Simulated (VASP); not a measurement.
# SnTeSe in VASP: a series of runs, part 2 of 3

VASP 6.6.1. The steps go on from the part before.

**4. Relaxation of cell and atoms, PBE**

This run uses another cell than the first one.

Contents of INCAR:

```
  ALGO = Normal
  DIPOL = 0.5 0.5 0.500
  EDIFF = 1E-6
  EDIFFG = -0.005
  ENCUT = 600
  GGA = PE
  IBRION = 2
  IDIPOL = 3
  ISIF = 3
  ISMEAR = -1
  LASPH = T
  LCHARG = F
  LDIPOL = T
  LREAL = F
  LWAVE = F
  NELM = 100
  NSW = 80
  PREC = Accurate
  SIGMA = 0.02
```

Contents of KPOINTS:

```
k-points
0
Gamma
  6 6 1
```

Contents of POSCAR:

```
SnTeSe
1.0
    4.0220797100      0.0000000000      0.0000000000
   -2.0110398550      3.4832232049      0.0000000000
    0.0000000000      0.0000000000     18.0000000000
Sn Se Te
1 1 1
Direct
    0.0000000000      0.0000000000      0.5000000000
    0.3333333333      0.6666666667      0.5907957744
    0.6666666667      0.3333333333      0.4092042256
```

Potentials or basis: VASP PAW PBE potentials, release 64 (Sn_d, Se, Te).

Run with:

```bash
$ cat potpaw_PBE.64/Sn_d/POTCAR potpaw_PBE.64/Se/POTCAR potpaw_PBE.64/Te/POTCAR > POTCAR
$ mpirun -np 1 vasp_std > vasp.out
```

OUTCAR:

```text
EDIFF = 1E-6
   EDIFFG = -0.005
   ENCUT = 600
   GGA = PE
   IBRION = 2
   ISIF = 3
   ISMEAR = -1
   LASPH = T
   LREAL = F
   NELM = 100
   NSW = 80
   PREC = Accurate

 ion  position               nearest neighbor table
   1  0.000  0.000  0.500-   2 2.84   3 2.84   2 2.84   3 2.84   3 2.84   2 2.84
   2  0.333  0.667  0.591-   1 2.84   1 2.84   1 2.84
   3  0.667  0.333  0.409-   1 2.84   1 2.84   1 2.84

  LATTYP: Found a hexagonal cell.
 ALAT       =     4.0220797100
 C/A-ratio  =     4.4752966867

  Lattice vectors:

 A1 = (   4.0220797100,   0.0000000000,   0.0000000000)
 A2 = (  -2.0110398550,   3.4832232049,   0.0000000000)
 A3 = (   0.0000000000,   0.0000000000,  18.0000000000)

Analysis of symmetry for initial positions (statically):
=====================================================================
 Subroutine PRICEL returns:
 Original cell was already a primitive cell.

 Routine SETGRP: Setting up the symmetry group for a
 hexagonal supercell.

 Subroutine GETGRP returns: Found  6 space group operations
 (whereof  6 operations were pure point group operations)
 out of a pool of 24 trial point group operations.

The static configuration has the point symmetry C_3v.

Analysis of symmetry for dynamics (positions and initial velocities):
=====================================================================
 Subroutine PRICEL returns:
 Original cell was already a primitive cell.

 Routine SETGRP: Setting up the symmetry group for a
 hexagonal supercell.

 Subroutine GETGRP returns: Found  6 space group operations
 (whereof  6 operations were pure point group operations)
 out of a pool of 24 trial point group operations.

The dynamic configuration has the point symmetry C_3v.

[... 128 lines left out ...]
  ext. energy  EPLUGINS =         0.00000000
  ---------------------------------------------------
  free energy    TOTEN  =       -10.87511261 eV

  energy without entropy =      -10.87508054  energy(sigma->0) =      -10.87509657

------------------------ aborting loop because EDIFF is reached ----------------------------------------

  FORCE on cell =-STRESS in cart. coord.  units (eV):
  Direction    XX          YY          ZZ          XY          YZ          ZX
  --------------------------------------------------------------------------------------
  -------------------------------------------------------------------------------------
  Total        0.7880799      0.7880799      1.3573432      0.0000000      0.0000000      0.0000000
  in kB        5.0069860      5.0069860      8.6237425      0.0000000      0.0000000      0.0000000
  external PRESSURE =       6.2125715 kB  Pullay stress =       0.0000000 kB
[... 92 lines left out ...]
  FREE ENERGIE OF THE ION-ELECTRON SYSTEM (eV)
  ---------------------------------------------------
  free  energy   TOTEN  =       -10.9759417336 eV

  energy  without entropy=      -10.9719719369  energy(sigma->0) =      -10.97395684

 vacuum level on the upper side and lower side of the slab       (xc-potential included)        -0.051        -0.406

[... ionic steps 4 to 12 ...]

--------------------------------------- Ionic step       13  -------------------------------------------

 number of electron      26.0000007 magnetization

------------------------ aborting loop because EDIFF is reached ----------------------------------------
[... 69 lines left out ...]
--------------------------------------- Ionic step       15  -------------------------------------------

 number of electron      26.0000007 magnetization

 dipolmoment          -0.000000      0.000000      0.027803 electrons x Angstroem

 Free energy of the ion-electron system (eV)
  ---------------------------------------------------
  ext. energy  EPLUGINS =         0.00000000
  ---------------------------------------------------
  free energy    TOTEN  =       -11.00729418 eV

  energy without entropy =      -11.00423057  energy(sigma->0) =      -11.00576238

 E-fermi :  -1.6500     XC(G=0):  -3.8105

 val. band max:       -1.6824215593   @ k =   0.1667   0.0000   0.0000
 cond. band min:      -1.4951806677   @ k =   0.0000   0.0000   0.0000
 fundamental gap:      0.1872408916
 Fermi energy:        -1.6500474963

 k-point     1 :       0.0000    0.0000    0.0000
  band No.  band energies     occupation
      1     -23.2450      2.00000
      2     -23.2450      2.00000
      3     -23.2140      2.00000
      4     -23.2099      2.00000
      5     -23.2099      2.00000
      6     -15.0269      2.00000
[... 119 lines left out ...]
      6     -13.8510      2.00000
[... 9 lines left out ...]
     16       2.7256      0.00000
     17       3.4918      0.00000

------------------------ aborting loop because EDIFF is reached ----------------------------------------

 vacuum level on the upper side and lower side of the slab       (xc-potential included)         0.171        -0.186

  FORCE on cell =-STRESS in cart. coord.  units (eV):
  Direction    XX          YY          ZZ          XY          YZ          ZX
  --------------------------------------------------------------------------------------
  -------------------------------------------------------------------------------------
  Total        0.0081932      0.0081932      0.0094796     -0.0000000      0.0000000      0.0000000
  in kB        0.0515671      0.0515671      0.0596633     -0.0000000      0.0000000      0.0000000
  external PRESSURE =       0.0542658 kB  Pullay stress =       0.0000000 kB
[... 18 lines left out ...]
  FREE ENERGIE OF THE ION-ELECTRON SYSTEM (eV)
  ---------------------------------------------------
  free  energy   TOTEN  =       -11.0072941837 eV

  energy  without entropy=      -11.0042305718  energy(sigma->0) =      -11.00576238

 reached required accuracy - stopping structural energy minimisation

 vacuum level on the upper side and lower side of the slab         3.774         3.407
```

OSZICAR:

```text
N       E                     dE             d eps       ncg     rms          rms(c)
DAV:   1     0.200147161733E+03    0.20015E+03   -0.11463E+04   238   0.137E+03
DAV:   2     0.942431800831E+01   -0.19072E+03   -0.18832E+03   322   0.278E+02
DAV:   3    -0.103913324997E+02   -0.19816E+02   -0.19620E+02   270   0.107E+02
DAV:   4    -0.111132444471E+02   -0.72191E+00   -0.72151E+00   347   0.242E+01
[... 151 lines left out ...]
       N       E                     dE             d eps       ncg     rms          rms(c)
DAV:   1    -0.110073009133E+02   -0.58314E-05   -0.25671E-04   292   0.147E-01    0.138E-02
DAV:   2    -0.110072961432E+02    0.47701E-05   -0.13125E-05   318   0.418E-02    0.755E-03
DAV:   3    -0.110072942020E+02    0.19412E-05   -0.53249E-06   283   0.261E-02    0.289E-03
DAV:   4    -0.110072941837E+02    0.18311E-07   -0.82898E-07   173   0.728E-03
  15 F= -.11007294E+02 E0= -.11005762E+02  d E =-.757525E-05
```

CONTCAR:

```text
SnTeSe
   1.00000000000000
     3.9775510405868828   -0.0000000000000000   -0.0000000000000000
    -1.9887755202934414    3.4446602459917268   -0.0000000000000000
    -0.0000000000000000    0.0000000000000003   18.5793368822242542
  Sn              Se              Te
     1     1     1
Direct
     0.0000000000000000    1.0000000000000000    0.5056630196935165
     0.3333333332999970    0.6666666667000030    0.5895901343896862
     0.6666666667000030    0.3333333332999970    0.4047468459167971

  0.00000000E+00  0.00000000E+00  0.00000000E+00
  0.00000000E+00  0.00000000E+00  0.00000000E+00
  0.00000000E+00  0.00000000E+00  0.00000000E+00
```

It took 4.8 min on 1 thread of Intel Xeon 6975P-C (Granite Rapids), shared host; peak memory 0.44 GiB.

Results:

* Free energy: -11.0073 eV
* Relaxed cell: a = 3.978 Å, b = 3.978 Å, c = 18.579 Å, α = 90.00°, β = 90.00°, γ = 120.00°
* Space group after relaxing (to 0.1 Å): P3m1 (No. 156)
* Energy gained by relaxing: 44.1 meV/atom
* Ionic steps: 15
* Largest force after relaxing: 0.004 eV/Å
* Band gap on the k mesh: zero (bands 13 and 14 overlap by 0.27 eV)

Forces on the atoms (eV/Å):
```
Sn   0.000  0.000 -0.003
Se   0.000  0.000  0.004
Te   0.000  0.000 -0.001
```

The path:
```tsv
step	energy change (eV)	largest force (eV/Å)	pressure (GPa)	volume (Å³)
1	0.0000	1.6087	0.62	252.18
2	-0.0999	0.2145	-0.54	264.25
3	-0.1008	0.2747	-0.45	263.04
4	-0.1237	0.1797	0.02	255.84
5	-0.1243	0.1974	0.11	254.55
6	-0.1311	0.1302	0.07	254.12
7	-0.1311	0.1350	0.06	254.07
8	-0.1321	0.0093	-0.04	255.30
9	-0.1321	0.0192	-0.03	255.13
10	-0.1322	0.0105	0.01	254.64
11	-0.1322	0.0083	0.00	254.68
12	-0.1322	0.0104	0.00	254.67
13	-0.1322	0.0100	0.00	254.65
14	-0.1322	0.0054	0.01	254.59
15	-0.1322	0.0041	0.01	254.56
```

Final structure:
```yaml
crystal:
  lattice:
    - [3.97755, 0.00000, 0.00000]
    - [-1.98878, 3.44466, 0.00000]
    - [0.00000, 0.00000, 18.57934]
  atoms:
    - { symbol: Sn, position: [0.00000, 0.00000, 0.50566] }
    - { symbol: Se, position: [0.33333, 0.66667, 0.58959] }
    - { symbol: Te, position: [0.66667, 0.33333, 0.40475] }
```

Caveat: spin-orbit coupling is left out, which moves the levels of the heavy elements.

(Part 2 of 3 ends here.)

The «fundamental gap» in VASP's log is the distance between the sampled levels on either side of the Fermi energy, which even a metal has on a finite mesh.

A second look at the settings:

A setting needs another look in one of the VASP runs behind these results (SnTeSe, PBE, 6×6×1 mesh). ISIF = 3 relaxes the whole cell, including the vector across the vacuum. That length has no physical value to relax to, so the relaxed volume means nothing, and if the vacuum shrinks the periodic images begin to interact. Only the in-plane vectors should relax.

So the calculation was run again with this line in the INCAR, and nothing else changed:

```
LATTICE_CONSTRAINTS = .TRUE. .TRUE. .FALSE.
```

|  | first run | second run |
| --- | --- | --- |
| length of the vector across the vacuum (Å) | 18.579 | 18.000 |
| relaxed length of the first cell vector (Å) | 3.978 | 3.978 |
| relaxed length of the second cell vector (Å) | 3.978 | 3.978 |

The first run's third vector and volume are artefacts of the relaxation. The in-plane vectors agree to 0.002 Å, so those stand.

Both runs used VASP 6.6.1, the later one in a build with local bug fixes that don't change this comparison. The second took 6.3 min on one core of an Intel Xeon 6975P-C, on a shared host.
